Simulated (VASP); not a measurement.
# RuPtSe3 (Pm-3m) in VASP: notebook, part 2 of 2

VASP 6.6.1.

## Step 6: Relaxation of cell and atoms, PBE

INCAR

```
SYSTEM = RuPtSe3
  PREC = Accurate
  ENCUT = 600
  EDIFF = 1E-6
  ISMEAR = 0
  SIGMA = 0.1
  LREAL = .FALSE.
  LASPH = .TRUE.
  NELM = 60
  ALGO = Normal
  ISIF = 3
  LWAVE = .FALSE.
  LCHARG = .FALSE.
  GGA = PE
  IBRION = 2
  NSW = 100
  EDIFFG = -0.01
```

KPOINTS

```
Automatic mesh
0
G
  8 8 8
  0 0 0
```

POSCAR

```
RuPtSe3
1.0
    4.7984084862      0.0000000000      0.0000000000
    0.0000000000      4.7984084862      0.0000000000
    0.0000000000      0.0000000000      4.7984084862
Ru Pt Se
1 1 3
Direct
    0.5000000000      0.5000000000      0.5000000000
    0.0000000000      0.0000000000      0.0000000000
    0.0000000000      0.5000000000      0.5000000000
    0.5000000000      0.0000000000      0.5000000000
    0.5000000000      0.5000000000      0.0000000000
```

Potentials or basis: VASP PAW PBE potentials, release 64 (Ru_pv, Pt, Se).

On the command line:

```bash
$ cat potpaw_PBE.64/Ru_pv/POTCAR potpaw_PBE.64/Pt/POTCAR potpaw_PBE.64/Se/POTCAR > POTCAR
$ mpirun -np 1 vasp_std > vasp.out
```

OUTCAR:

```text
SYSTEM = RuPtSe3
   PREC = Accurate
   ENCUT = 600
   EDIFF = 1E-6
   ISMEAR = 0
   LREAL = .FALSE.
   LASPH = .TRUE.
   NELM = 60
   ISIF = 3
   GGA = PE
   IBRION = 2
   NSW = 100
   EDIFFG = -0.01

 ion  position               nearest neighbor table
   1  0.500  0.500  0.500-   3 2.40   4 2.40   5 2.40   5 2.40   4 2.40   3 2.40
   2  0.000  0.000  0.000-
   3  0.000  0.500  0.500-   1 2.40   1 2.40
   4  0.500  0.000  0.500-   1 2.40   1 2.40
   5  0.500  0.500  0.000-   1 2.40   1 2.40

  LATTYP: Found a simple cubic cell.
 ALAT       =     4.7984084862

  Lattice vectors:

 A1 = (   4.7984084862,   0.0000000000,   0.0000000000)
 A2 = (   0.0000000000,   4.7984084862,   0.0000000000)
 A3 = (   0.0000000000,   0.0000000000,   4.7984084862)

Analysis of symmetry for initial positions (statically):
=====================================================================
 Subroutine PRICEL returns:
 Original cell was already a primitive cell.

 Routine SETGRP: Setting up the symmetry group for a
 simple cubic supercell.

 Subroutine GETGRP returns: Found 48 space group operations
[... 178 lines left out ...]
  Direction    XX          YY          ZZ          XY          YZ          ZX
  --------------------------------------------------------------------------------------
  -------------------------------------------------------------------------------------
  Total       -0.3643588     -0.3643588     -0.3643588      0.0000000      0.0000000     -0.0000000
  in kB       -5.2838216     -5.2838216     -5.2838216      0.0000000      0.0000000     -0.0000000
  external PRESSURE =      -5.2838216 kB  Pullay stress =       0.0000000 kB
[... 65 lines left out ...]
--------------------------------------- Ionic step        3  -------------------------------------------

 number of electron      42.0000003 magnetization

 Free energy of the ion-electron system (eV)
  ---------------------------------------------------
  ext. energy  EPLUGINS =         0.00000000
  ---------------------------------------------------
  free energy    TOTEN  =       -21.52670409 eV

  energy without entropy =      -21.47827259  energy(sigma->0) =      -21.50248834

 E-fermi :   5.0469     XC(G=0): -10.4343

 val. band max:        5.0456085815   @ k =   0.5000   0.3750   0.3750
 cond. band min:       5.0598632702   @ k =   0.3750   0.2500   0.1250
 fundamental gap:      0.0142546887
 Fermi energy:         5.0469140818

 k-point     1 :       0.0000    0.0000    0.0000
  band No.  band energies     occupation
      1     -37.9685      2.00000
      2     -37.9685      2.00000
      3     -37.9685      2.00000
      4      -9.5723      2.00000
      5      -7.8906      2.00000
      6      -7.8906      2.00000
[... 661 lines left out ...]
     24       6.1927      0.00000
     25       6.8667      0.00000

 [... further k-points ...]

------------------------ aborting loop because EDIFF is reached ----------------------------------------

  FORCE on cell =-STRESS in cart. coord.  units (eV):
  Direction    XX          YY          ZZ          XY          YZ          ZX
  --------------------------------------------------------------------------------------
  -------------------------------------------------------------------------------------
  Total       -0.0010186     -0.0010186     -0.0010186     -0.0000000      0.0000000     -0.0000000
  in kB       -0.0148643     -0.0148643     -0.0148643     -0.0000000      0.0000000     -0.0000000
  external PRESSURE =      -0.0148643 kB  Pullay stress =       0.0000000 kB
[... 20 lines left out ...]
  FREE ENERGIE OF THE ION-ELECTRON SYSTEM (eV)
  ---------------------------------------------------
  free  energy   TOTEN  =       -21.5267040918 eV

  energy  without entropy=      -21.4782725893  energy(sigma->0) =      -21.50248834

 reached required accuracy - stopping structural energy minimisation
```

CONTCAR:

```text
RuPtSe3
   1.00000000000000
     4.7883174203177115    0.0000000000000000   -0.0000000000000000
     0.0000000000000000    4.7883174203177115    0.0000000000000000
     0.0000000000000000    0.0000000000000000    4.7883174203177115
  Ru              Pt              Se
     1     1     3
Direct
     0.5000000000000000    0.5000000000000000    0.5000000000000000
     0.0000000000000000    0.0000000000000000    0.0000000000000000
     0.0000000000000000    0.5000000000000000    0.5000000000000000
     0.5000000000000000    0.0000000000000000    0.5000000000000000
     0.5000000000000000    0.5000000000000000    0.0000000000000000

  0.00000000E+00  0.00000000E+00  0.00000000E+00
  0.00000000E+00  0.00000000E+00  0.00000000E+00
  0.00000000E+00  0.00000000E+00  0.00000000E+00
  0.00000000E+00  0.00000000E+00  0.00000000E+00
  0.00000000E+00  0.00000000E+00  0.00000000E+00
```

Wall time 5.8 min (1 thread of Intel Xeon 6975P-C, shared host); peak memory 0.35 GiB.

What came out:

```yaml
Free_energy: -21.5267 eV
Relaxed_volume: 21.96 Å³/atom
Relaxed_cell: a = 4.788 Å, b = 4.788 Å, c = 4.788 Å, α = 90.00°, β = 90.00°, γ = 90.00°
Space_group_after_relaxing_to_0.05_Å: Pm-3m (No. 221)
Energy_gained_by_relaxing: 0.2 meV/atom
Ionic_steps: 3
Pressure_after_relaxing: 0.0 GPa
```

The path:
```csv
step,energy change (eV),largest force (eV/Å),pressure (GPa),volume (Å³)
1,0.0000,0.0000,-0.53,110.48
2,-0.0006,0.0000,0.37,109.32
3,-0.0011,0.0000,0.00,109.79
```

Final structure:
```
CELL_PARAMETERS angstrom
4.78832 0.00000 0.00000
0.00000 4.78832 0.00000
0.00000 0.00000 4.78832
ATOMIC_POSITIONS crystal
Ru 0.50000 0.50000 0.50000
Pt 0.00000 0.00000 0.00000
Se 0.00000 0.50000 0.50000
Se 0.50000 0.00000 0.50000
Se 0.50000 0.50000 0.00000
```

Caveat: the bands computed are all filled at some k points, so no gap is given; spin-orbit coupling is left out, which moves the levels of the heavy elements.

## Step 7: The runs side by side

```tsv
task	spin	cell	k mesh	cutoff (eV)	gap on the mesh (eV)	pressure (GPa)	relaxed volume (Å³/atom)
single point	off	a = 4.798 Å, 5 atoms	4 × 4 × 4	520	none	-0.3	-
relaxation of cell and atoms	off	relaxed from a = 4.657 Å, 5 atoms	4 × 4 × 4	600	-	-0.1	22.03
single point	collinear, ferromagnetic start	a = 4.657 Å, 5 atoms	4 × 4 × 4	520	none	8.8	-
single point	off	a = 4.787 Å, 5 atoms	8 × 8 × 8	520	none	0.1	-
relaxation of cell and atoms	off	relaxed from a = 4.798 Å, 5 atoms	8 × 8 × 8	600	-	0.0	21.96
```

Alike in all rows: level PBE; potentials or basis VASP PAW PBE potentials, release 64 (Ru_pv, Pt, Se); smearing gaussian 0.1 eV.

Caveats: spin-orbit coupling is left out, which moves the levels of the heavy elements; the bands computed are all filled at some k points, so no gap is given (some runs).

Absolute energies hang on the potentials; compare differences alone.

Checking the settings:

The output of one of the VASP runs behind these results (RuPtSe3, PBE, 4×4×4 mesh; its input isn't in this part, but step 7 uses its results) holds a warning:

```
Your highest band is occupied at some k-points! Unless you are
performing a calculation for an insulator or semiconductor, without
unoccupied bands, you have included TOO FEW BANDS!! Please increase
the parameter NBANDS in file INCAR to ensure that the highest band
is unoccupied at all k-points. It is always recommended to include
a few unoccupied bands to accelerate the convergence of
molecular-dynamics runs (even for insulators or semiconductors),
since the presence of unoccupied bands improves wavefunction
prediction and helps to suppress 'band-crossings'.
```

With 25 bands the highest one wasn't always empty. A run without an empty band can't tell whether further states should be occupied, and if they should, its results are off.

So the calculation was run again with this line in the INCAR, all else as before:

```
NBANDS = 35
```

The warning no longer appears.

|  | first run | second run |
| --- | --- | --- |
| energy per atom, σ → 0 (eV) | -4.2850 | -4.2880 |
| relaxed volume per atom (Å³) | 22.03 | 22.03 |

With the change the energy per atom falls by 0.0030 eV. As far as this setting goes, the second run's values are the better ones. The other settings and the input cell are as before, and weren't tested.

Both runs used VASP 6.6.1, the later one in a build with local bug fixes that don't change this comparison. The second took 126 s on one core of an Intel Xeon Platinum 8375C, on a shared host.
